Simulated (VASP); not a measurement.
# Sb in VASP: notebook, part 2 of 2

VASP 6.6.1. The steps go on from the part before.

## 3. Relaxation of the atoms, PBEsol

Input file INCAR:

```
PREC = Accurate
ENCUT = 520
EDIFF = 1E-7
ISMEAR = -1
SIGMA = 0.1
LREAL = False
LASPH = True
NELM = 60
ALGO = Normal
ISIF = 2
LWAVE = False
LCHARG = False
LDIPOL = True
IDIPOL = 3
DIPOL = 0.5 0.5 0.500
GGA = PS
IBRION = 2
NSW = 32
EDIFFG = -0.01
```

Input file KPOINTS:

```
Automatic mesh
0
Gamma
  11 11 1
```

Input file POSCAR:

```
Sb
1.0
    3.3338465325      0.0000000000      0.0000000000
    0.0000000000      3.3338465325      0.0000000000
    0.0000000000      0.0000000000     25.4295000000
Sb
5
Direct
    0.0000000000      0.0000000000      0.3238290490
    0.5000000000      0.5000000000      0.4057517007
    0.0000000000      0.0000000000      0.4999999152
    0.5000000000      0.5000000000      0.5942483203
    0.0000000000      0.0000000000      0.6761710148
```

Potentials or basis: VASP PAW PBE potentials, release 64 (Sb).

Command:

```sh
$ cat potpaw_PBE.64/Sb/POTCAR > POTCAR
$ mpirun -np 1 vasp_std > vasp.out
```

OUTCAR:

```text
PREC = Accurate
   ENCUT = 520
   EDIFF = 1E-7
   ISMEAR = -1
   LREAL = False
   LASPH = True
   NELM = 60
   ISIF = 2
   GGA = PS
   IBRION = 2
   NSW = 32
   EDIFFG = -0.01

 ion  position               nearest neighbor table
   1  0.000  0.000  0.324-   2 3.15   2 3.15   2 3.15   2 3.15
   2  0.500  0.500  0.406-   1 3.15   1 3.15   1 3.15   1 3.15   3 3.36   3 3.36   3 3.36   3 3.36

   3  0.000  0.000  0.500-   2 3.36   2 3.36   2 3.36   2 3.36   4 3.36   4 3.36   4 3.36   4 3.36

   4  0.500  0.500  0.594-   5 3.15   5 3.15   5 3.15   5 3.15   3 3.36   3 3.36   3 3.36   3 3.36

   5  0.000  0.000  0.676-   4 3.15   4 3.15   4 3.15   4 3.15

  LATTYP: Found a simple tetragonal cell.
 ALAT       =     3.3338465325
 C/A-ratio  =     7.6276756450

  Lattice vectors:

 A1 = (   3.3338465325,   0.0000000000,   0.0000000000)
 A2 = (   0.0000000000,   3.3338465325,   0.0000000000)
 A3 = (   0.0000000000,   0.0000000000,  25.4295000000)

Analysis of symmetry for initial positions (statically):
=====================================================================
 Subroutine PRICEL returns:
 Original cell was already a primitive cell.

 Routine SETGRP: Setting up the symmetry group for a
 simple tetragonal supercell.

 Subroutine GETGRP returns: Found 16 space group operations
 (whereof 16 operations were pure point group operations)
 out of a pool of 16 trial point group operations.

The static configuration has the point symmetry D_4h.

Analysis of symmetry for dynamics (positions and initial velocities):
=====================================================================
 Subroutine PRICEL returns:
 Original cell was already a primitive cell.
[... 160 lines left out ...]

------------------------ aborting loop because EDIFF is reached ----------------------------------------

  FORCE on cell =-STRESS in cart. coord.  units (eV):
  Direction    XX          YY          ZZ          XY          YZ          ZX
  --------------------------------------------------------------------------------------
  -------------------------------------------------------------------------------------
  Total        0.8921050      0.8921050     -0.0995686      0.0000000      0.0000000     -0.0000000
  in kB        5.0570532      5.0570532     -0.5644218      0.0000000      0.0000000     -0.0000000
  external PRESSURE =       3.1832282 kB  Pullay stress =       0.0000000 kB
[... 98 lines left out ...]
  FREE ENERGIE OF THE ION-ELECTRON SYSTEM (eV)
  ---------------------------------------------------
  free  energy   TOTEN  =       -20.9979194836 eV

  energy  without entropy=      -20.8988201885  energy(sigma->0) =      -20.94836984

[... ionic steps 4 to 8 ...]

--------------------------------------- Ionic step        9  -------------------------------------------

 number of electron      25.0000002 magnetization

------------------------ aborting loop because EDIFF is reached ----------------------------------------
[... 67 lines left out ...]
  FREE ENERGIE OF THE ION-ELECTRON SYSTEM (eV)
  ---------------------------------------------------
  free  energy   TOTEN  =       -20.9989158002 eV

  energy  without entropy=      -20.9007694529  energy(sigma->0) =      -20.94984263

 dipolmoment           0.000000      0.000000      0.000000 electrons x Angstroem

--------------------------------------- Ionic step       11  -------------------------------------------

 number of electron      25.0000002 magnetization

 dipolmoment           0.000000      0.000000     -0.000000 electrons x Angstroem

 Free energy of the ion-electron system (eV)
  ---------------------------------------------------
  ext. energy  EPLUGINS =         0.00000000
  ---------------------------------------------------
  free energy    TOTEN  =       -20.99895835 eV

  energy without entropy =      -20.90152632  energy(sigma->0) =      -20.95024234

 E-fermi :   1.8254     XC(G=0):  -5.3521

 val. band max:        1.8098440920   @ k =   0.4545   0.2727   0.0000
 cond. band min:       1.8716454430   @ k =   0.1818   0.0909   0.0000
 fundamental gap:      0.0618013509
 Fermi energy:         1.8254338095

 k-point     1 :       0.0000    0.0000    0.0000
  band No.  band energies     occupation
      1     -11.5009      2.00000
      2     -11.0464      2.00000
      3      -9.5554      2.00000
      4      -7.6733      2.00000
      5      -6.1748      2.00000
      6      -2.3715      2.00000
[... 378 lines left out ...]
      5      -5.5094      2.00000
      6      -3.3381      2.00000
[... 8 lines left out ...]
     15       0.9499      1.99968
     16       1.1044      1.99852

------------------------ aborting loop because EDIFF is reached ----------------------------------------

 vacuum level on the upper side and lower side of the slab       (xc-potential included)        -0.012        -0.012

  FORCE on cell =-STRESS in cart. coord.  units (eV):
  Direction    XX          YY          ZZ          XY          YZ          ZX
  --------------------------------------------------------------------------------------
  -------------------------------------------------------------------------------------
  Total        1.1793566      1.1793566      0.0155407      0.0000000      0.0000000      0.0000000
  in kB        6.6853891      6.6853891      0.0880951      0.0000000      0.0000000      0.0000000
  external PRESSURE =       4.4862911 kB  Pullay stress =       0.0000000 kB
[... 20 lines left out ...]
  FREE ENERGIE OF THE ION-ELECTRON SYSTEM (eV)
  ---------------------------------------------------
  free  energy   TOTEN  =       -20.9989583535 eV

  energy  without entropy=      -20.9015263167  energy(sigma->0) =      -20.95024234

 reached required accuracy - stopping structural energy minimisation

 vacuum level on the upper side and lower side of the slab         6.008         6.008
```

Wall time 21 min (1 thread of Oxide Virtual Turin-like, shared host); peak memory 0.4 GiB.

Results:

| Property | Result |
| --- | --- |
| Free energy | -20.9990 eV |
| Energy gained by relaxing | 0.3 meV/atom |
| Ionic steps | 11 |
| Largest force after relaxing | 0.009 eV/Å |

Forces on the atoms (eV/Å):
```
Sb   0.000  0.000 -0.007
Sb   0.000  0.000  0.009
Sb   0.000  0.000  0.000
Sb   0.000  0.000 -0.009
Sb   0.000  0.000  0.007
```

Step by step:
```
step  energy change (eV)  largest force (eV/Å)  pressure (GPa)
   1              0.0000                0.0394            0.32
   2             -0.0001                0.0345            0.31
   3             -0.0004                0.0191            0.28
   4             -0.0003                0.0405            0.23
   5             -0.0005                0.0228            0.26
   6             -0.0006                0.0220            0.27
   7             -0.0009                0.0197            0.30
   8             -0.0013                0.0154            0.35
   9             -0.0012                0.0246            0.48
  10             -0.0014                0.0120            0.40
  11             -0.0015                0.0087            0.45
```

Final structure:
```xyz
5
Lattice="3.3338 0.0000 0.0000 0.0000 3.3338 0.0000 0.0000 0.0000 25.4295" Properties=species:S:1:pos:R:3 pbc="T T T"
Sb    0.0000    0.0000    8.2649
Sb    1.6669    1.6669   10.3551
Sb    3.3338    0.0000   12.7147
Sb    1.6669    1.6669   15.0744
Sb    0.0000    0.0000   17.1646
```

Levels at points of the mesh, in eV from the Fermi level:
| k point | band 7 | band 8 | band 9 | band 10 | band 11 | band 12 | band 13 | band 14 | band 15 | band 16 |
| --- | --- | --- | --- | --- | --- | --- | --- | --- | --- | --- |
| (0.00, 0.00, 0.00) | -2.16 | 0.22 | 0.22 | 0.25 | 0.71 | 0.71 | 2.25 | 2.25 | 2.37 | 3.71 |

Caveat: the highest band isn't always empty, so the run may have too few bands; the PAW data sets were made with another functional, which shifts forces and pressure a little; spin-orbit coupling is left out, which moves the levels of the heavy elements.

A second look at the settings:

The output of the VASP run above holds a warning:

```
Your highest band is occupied at some k-points! Unless you are
performing a calculation for an insulator or semiconductor, without
unoccupied bands, you have included TOO FEW BANDS!! Please increase
the parameter NBANDS in file INCAR to ensure that the highest band
is unoccupied at all k-points. It is always recommended to include
a few unoccupied bands to accelerate the convergence of
molecular-dynamics runs (even for insulators or semiconductors),
since the presence of unoccupied bands improves wavefunction
prediction and helps to suppress 'band-crossings'.
```

With 16 bands the highest one wasn't always empty. A run without an empty band can't tell whether further states should be occupied, and if they should, its results are off.

The run was repeated with this line in the INCAR, and nothing else changed:

```
NBANDS = 23
```

The warning no longer appears.

|  | first run | second run |
| --- | --- | --- |
| energy per atom, σ → 0 (eV) | -4.1900 | -4.1917 |

Here the values hardly move, which could only be known by checking.

Both runs used VASP 6.6.1, the later one in a build with local bug fixes. The second took 258 s on one core of an Intel Xeon Platinum 8259CL, on a shared host.
